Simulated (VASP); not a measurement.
# Al5As (F-43m) in VASP: further runs, part 2 of 2

VASP 6.6.1. The steps go on from the part before.

## 5. Relaxation of cell and atoms, PBE

This run uses another cell than the first one, of 17.78 Å³/atom.

INCAR reads:

```
SYSTEM = Al5As
  PREC = Accurate
  ENCUT = 500
  EDIFF = 1E-7
  ISMEAR = 0
  SIGMA = 0.2
  LREAL = .False.
  LASPH = .True.
  NELM = 120
  ALGO = Normal
  ISIF = 3
  LWAVE = .False.
  LCHARG = .False.
  GGA = PE
  IBRION = 2
  NSW = 36
  EDIFFG = -0.08
  GGA_COMPAT = .False.
  NELMIN = 4
```

KPOINTS reads:

```
Automatic mesh
0
Gamma
  4 4 4
  0 0 0
```

POSCAR reads:

```
Al5As
1.0
    0.0000000000      3.7645413600      3.7645413600
    3.7645413600      0.0000000000      3.7645413600
    3.7645413600      3.7645413600      0.0000000000
Al As
5 1
Direct
    0.3727328200      0.8757557300      0.8757557300
    0.8757557300      0.3727328200      0.8757557300
    0.8757557300      0.8757557300      0.3727328200
    0.8757557300      0.8757557300      0.8757557300
    0.5000000000      0.5000000000      0.5000000000
    0.2500000000      0.2500000000      0.2500000000
```

Potentials or basis: VASP PAW PBE potentials, release 64 (Al, As).

Launch:

```console
> cat potpaw_PBE.64/Al/POTCAR potpaw_PBE.64/As/POTCAR > POTCAR
> mpirun -np 1 vasp_std > vasp.out
```

OUTCAR:

```text
SYSTEM = Al5As
   PREC = Accurate
   ENCUT = 500
   EDIFF = 1E-7
   ISMEAR = 0
   LREAL = .False.
   LASPH = .True.
   NELM = 120
   ISIF = 3
   GGA = PE
   IBRION = 2
   NSW = 36
   EDIFFG = -0.08
   NELMIN = 4

 ion  position               nearest neighbor table
   1  0.373  0.876  0.876-   2 2.65   3 2.65   4 2.65   4 2.68   3 2.68   2 2.68   6 3.12   6 3.12
                             6 3.12   5 3.12   5 3.12   5 3.12
   2  0.876  0.373  0.876-   1 2.65   3 2.65   4 2.65   3 2.68   4 2.68   1 2.68   6 3.12   6 3.12
                             6 3.12   5 3.12   5 3.12   5 3.12
   3  0.876  0.876  0.373-   1 2.65   2 2.65   4 2.65   4 2.68   2 2.68   1 2.68   6 3.12   6 3.12
                             6 3.12   5 3.12   5 3.12   5 3.12
   4  0.876  0.876  0.876-   1 2.65   2 2.65   3 2.65   3 2.68   2 2.68   1 2.68   6 3.12   6 3.12
                             6 3.12   5 3.12   5 3.12   5 3.12
   5  0.500  0.500  0.500-   1 3.12   2 3.12   1 3.12   3 3.12   2 3.12   3 3.12   4 3.12   4 3.12
                             4 3.12   2 3.12   1 3.12   3 3.12
   6  0.250  0.250  0.250-   1 3.12   2 3.12   3 3.12   4 3.12   4 3.12   4 3.12   1 3.12   2 3.12
                             2 3.12   1 3.12   3 3.12   3 3.12

  LATTYP: Found a face centered cubic cell.
 ALAT       =     7.5290827200

  Lattice vectors:

 A1 = (   0.0000000000,   3.7645413600,   3.7645413600)
 A2 = (   3.7645413600,   0.0000000000,   3.7645413600)
 A3 = (   3.7645413600,   3.7645413600,   0.0000000000)

Analysis of symmetry for initial positions (statically):
=====================================================================
 Subroutine PRICEL returns:
 Original cell was already a primitive cell.

 Routine SETGRP: Setting up the symmetry group for a
 face centered cubic supercell.

 Subroutine GETGRP returns: Found 24 space group operations
 (whereof 24 operations were pure point group operations)
 out of a pool of 48 trial point group operations.

The static configuration has the point symmetry T_d .

Analysis of symmetry for dynamics (positions and initial velocities):
=====================================================================
 Subroutine PRICEL returns:
 Original cell was already a primitive cell.

 Routine SETGRP: Setting up the symmetry group for a
 face centered cubic supercell.

 Subroutine GETGRP returns: Found 24 space group operations
 (whereof 24 operations were pure point group operations)
 out of a pool of 48 trial point group operations.

The dynamic configuration has the point symmetry T_d .

 Subroutine INISYM returns: Found 24 space group operations
 (whereof 24 operations are pure point group operations),
 and found     1 'primitive' translations

----------------------------------------------------------------------------------------

                                     Primitive cell

  volume of cell :     106.7004

  direct lattice vectors                    reciprocal lattice vectors
     0.000000000  3.764541360  3.764541360    -0.132818304  0.132818304  0.132818304
     3.764541360  0.000000000  3.764541360     0.132818304 -0.132818304  0.132818304
     3.764541360  3.764541360  0.000000000     0.132818304  0.132818304 -0.132818304
[... 132 lines left out ...]
  -------------------------------------------------------------------------------------
  Total        0.2115040      0.2115040      0.2115040      0.0000000      0.0000000      0.0000000
  in kB        3.1758717      3.1758717      3.1758717      0.0000000      0.0000000      0.0000000
  external PRESSURE =       3.1758717 kB  Pullay stress =       0.0000000 kB

 VOLUME and BASIS-vectors are now :
 -----------------------------------------------------------------------------
  energy-cutoff  :      500.00
  volume of cell :      106.70
      direct lattice vectors                 reciprocal lattice vectors
     0.000000000  3.764541360  3.764541360    -0.132818304  0.132818304  0.132818304
     3.764541360  0.000000000  3.764541360     0.132818304 -0.132818304  0.132818304
     3.764541360  3.764541360  0.000000000     0.132818304  0.132818304 -0.132818304

 POSITION                                       TOTAL-FORCE (eV/Angst)
 -----------------------------------------------------------------------------------
      6.59364      4.69999      4.69999        -0.263879      0.263879      0.263879
      4.69999      6.59364      4.69999         0.263879     -0.263879      0.263879
      4.69999      4.69999      6.59364         0.263879      0.263879     -0.263879
      6.59364      6.59364      6.59364        -0.263879     -0.263879     -0.263879
      3.76454      3.76454      3.76454         0.000000      0.000000      0.000000
      1.88227      1.88227      1.88227         0.000000      0.000000      0.000000
 -----------------------------------------------------------------------------------
    total drift:                                0.000002      0.000002      0.000002

  FREE ENERGIE OF THE ION-ELECTRON SYSTEM (eV)
  ---------------------------------------------------
  free  energy   TOTEN  =       -21.8594856316 eV

  energy  without entropy=      -21.7667066181  energy(sigma->0) =      -21.81309612

--------------------------------------- Ionic step        2  -------------------------------------------

 number of electron      20.0000000 magnetization

 Free energy of the ion-electron system (eV)
  ---------------------------------------------------
  ext. energy  EPLUGINS =         0.00000000
  ---------------------------------------------------
  free energy    TOTEN  =       -21.87906787 eV

  energy without entropy =      -21.78894407  energy(sigma->0) =      -21.83400597

 E-fermi :   7.2362     XC(G=0): -10.0796

 val. band max:        7.2359129050   @ k =   0.2500   0.2500   0.0000
 cond. band min:       7.3479081901   @ k =   0.5000   0.0000   0.0000
 fundamental gap:      0.1119952851
 Fermi energy:         7.2362310401

 k-point     1 :       0.0000    0.0000    0.0000
  band No.  band energies     occupation
      1      -5.1087      2.00000
      2      -0.5313      2.00000
      3       2.8527      2.00000
      4       3.3219      2.00000
      5       3.3219      2.00000
      6       3.3219      2.00000
      7       4.4586      2.00000
      8       4.4586      2.00000
      9       4.4586      2.00000
     10       5.1116      2.00000
     11       6.1402      2.00000
     12       6.1402      2.00000
     13       6.1402      2.00000
     14       6.7812      1.99871
[... 105 lines left out ...]
      1      -3.9912      2.00000
      2      -0.9698      2.00000
      3      -0.9383      2.00000
      4      -0.0550      2.00000
      5       3.4117      2.00000
      6       3.5589      2.00000
      7       4.1844      2.00000
      8       4.8027      2.00000
      9       7.8487      0.00001
     10       8.0839      0.00000
     11       8.2119      0.00000
     12       8.6444      0.00000
     13       9.1452      0.00000
     14       9.5268      0.00000

------------------------ aborting loop because EDIFF is reached ----------------------------------------

  FORCE on cell =-STRESS in cart. coord.  units (eV):
  Direction    XX          YY          ZZ          XY          YZ          ZX
  --------------------------------------------------------------------------------------
  -------------------------------------------------------------------------------------
  Total       -0.0832556     -0.0832556     -0.0832556      0.0000000      0.0000000      0.0000000
  in kB       -1.2437814     -1.2437814     -1.2437814      0.0000000      0.0000000      0.0000000
  external PRESSURE =      -1.2437814 kB  Pullay stress =       0.0000000 kB

 VOLUME and BASIS-vectors are now :
 -----------------------------------------------------------------------------
  energy-cutoff  :      500.00
  volume of cell :      107.25
      direct lattice vectors                 reciprocal lattice vectors
     0.000000000  3.770943285  3.770943285    -0.132592819  0.132592819  0.132592819
     3.770943285  0.000000000  3.770943285     0.132592819 -0.132592819  0.132592819
     3.770943285  3.770943285  0.000000000     0.132592819  0.132592819 -0.132592819

 POSITION                                       TOTAL-FORCE (eV/Angst)
 -----------------------------------------------------------------------------------
      6.59210      4.72073      4.72073         0.010716     -0.010716     -0.010716
      4.72073      6.59210      4.72073        -0.010716      0.010716     -0.010716
      4.72073      4.72073      6.59210        -0.010716     -0.010716      0.010716
      6.59210      6.59210      6.59210         0.010716      0.010716      0.010716
      3.77094      3.77094      3.77094        -0.000000     -0.000000     -0.000000
      1.88547      1.88547      1.88547        -0.000000     -0.000000     -0.000000
 -----------------------------------------------------------------------------------
    total drift:                                0.000002      0.000002      0.000002

  FREE ENERGIE OF THE ION-ELECTRON SYSTEM (eV)
  ---------------------------------------------------
  free  energy   TOTEN  =       -21.8790678695 eV

  energy  without entropy=      -21.7889440708  energy(sigma->0) =      -21.83400597

 reached required accuracy - stopping structural energy minimisation
```

Run time: 35 s. Hardware: 1 thread of Intel Xeon (Emerald Rapids), shared host; peak memory 0.24 GiB.

What came out:

| Quantity | Value |
| --- | --- |
| Free energy | -21.8791 eV |
| Relaxed volume | 17.87 Å³/atom |
| Relaxed cell | a = 5.333 Å, b = 5.333 Å, c = 5.333 Å, α = 60.00°, β = 60.00°, γ = 60.00° |
| Space group after relaxing (to 0.1 Å) | F-43m (No. 216) |
| Energy gained by relaxing | 3.3 meV/atom |
| Ionic steps | 2 |
| Pressure after relaxing | -0.1 GPa |
| Largest force after relaxing | 0.019 eV/Å |

Forces on the atoms (eV/Å):
```
Al   0.011 -0.011 -0.011
Al  -0.011  0.011 -0.011
Al  -0.011 -0.011  0.011
Al   0.011  0.011  0.011
Al   0.000  0.000  0.000
As   0.000  0.000  0.000
```

Step by step:
```
step  energy change (eV)  largest force (eV/Å)  pressure (GPa)  volume (Å³)
   1              0.0000                0.4571            0.32       106.70
   2             -0.0196                0.0186           -0.12       107.25
```

Final structure:
```
CELL_PARAMETERS angstrom
0.00000 3.77094 3.77094
3.77094 0.00000 3.77094
3.77094 3.77094 0.00000
ATOMIC_POSITIONS crystal
Al 0.37781 0.87406 0.87406
Al 0.87406 0.37781 0.87406
Al 0.87406 0.87406 0.37781
Al 0.87406 0.87406 0.87406
Al 0.50000 0.50000 0.50000
As 0.25000 0.25000 0.25000
```

Levels at points of the mesh, in eV from the Fermi level:
| k point | band 7 | band 8 | band 9 | band 10 | band 11 | band 12 | band 13 | band 14 |
| --- | --- | --- | --- | --- | --- | --- | --- | --- |
| (0.00, 0.00, 0.00) | -2.78 | -2.78 | -2.78 | -2.12 | -1.10 | -1.10 | -1.10 | -0.46 |
| (0.50, 0.00, 0.00) | -3.61 | -3.61 | -0.73 | 0.11 | 0.64 | 0.64 | 1.40 | 1.40 |
| (0.50, 0.50, 0.00) | -0.78 | 0.15 | 0.33 | 0.33 | 1.91 | 1.96 | 2.02 | 2.02 |

Caveat: the k points lie up to 0.36 Å⁻¹ apart in the final cell; the highest band isn't always empty, so the run may have too few bands.

## 6. The runs side by side

```tsv
task	cell	pressure (GPa)	relaxed volume (Å³/atom)	largest force (eV/Å)
single point	a = 5.320 Å, angles 60.0°, 6 atoms, atomic positions A	0.3	-	0.02
relaxation of cell and atoms	relaxed from a = 5.141 Å, angles 60.0°, 6 atoms, atomic positions B	0.0	17.83	0.01
relaxation of cell and atoms	relaxed from a = 5.266 Å, angles 60.0°, 6 atoms, atomic positions C	-0.2	17.89	0.01
relaxation of cell and atoms	relaxed from a = 5.324 Å, angles 60.0°, 6 atoms, atomic positions D	-0.1	17.87	0.02
```

Alike in all rows: level PBE; potentials or basis VASP PAW PBE potentials, release 64 (Al, As); no spin polarisation; k mesh 4 × 4 × 4; cutoff (eV) 500; smearing gaussian 0.2 eV.

Caveats: all runs use coarse meshes; the highest band isn't always empty, so the run may have too few bands (at least some runs).

Absolute energies hang on the potentials; compare differences alone.

Follow-up:

The output of some of the VASP runs behind these results holds a warning:

```
Your highest band is occupied at some k-points! Unless you are
performing a calculation for an insulator or semiconductor, without
unoccupied bands, you have included TOO FEW BANDS!! Please increase
the parameter NBANDS in file INCAR to ensure that the highest band
is unoccupied at all k-points. It is always recommended to include
a few unoccupied bands to accelerate the convergence of
molecular-dynamics runs (even for insulators or semiconductors),
since the presence of unoccupied bands improves wavefunction
prediction and helps to suppress 'band-crossings'.
```

With so few bands the highest one wasn't always empty. A run without an empty band can't tell whether further states should be occupied, and if they should, its results are off.

Each run in the table below was done again with the change shown and all else as before. The warning no longer appears. No other runs are compared here.

| run | change | quantity | first run | second run |
| --- | --- | --- | --- | --- |
| step 5: Al5As, PBE, 4×4×4 mesh, input cell of 17.78 Å³ per atom | NBANDS default → 20 | energy per atom, σ → 0 (eV) | -3.6390 | -3.6414 |
| Al5As, PBE, 4×4×4 mesh, input cell of 17.21 Å³ per atom; its input isn't in this part, but step 6 uses its results | NBANDS default → 20 | relaxed volume per atom (Å³) | 17.89 | 17.86 |
| Al5As, PBE, 4×4×4 mesh, input cell of 16.01 Å³ per atom; its input isn't in this part, but step 6 uses its results | NBANDS default → 20 | relaxed volume per atom (Å³) | 17.83 | 17.80 |

As far as this setting goes, the second runs' values are the better ones. But at least one second run ends far from its input cell, whose plane waves it kept, so it should be relaxed again from there. The other settings and the input cells are as before, and weren't tested. What the text above works out from the first values needs another look.

All runs used VASP 6.6.1, the later ones in a build with local bug fixes that don't change this comparison. The second runs took 24 s to 46 s each on one core of an Intel Xeon, on a shared host.
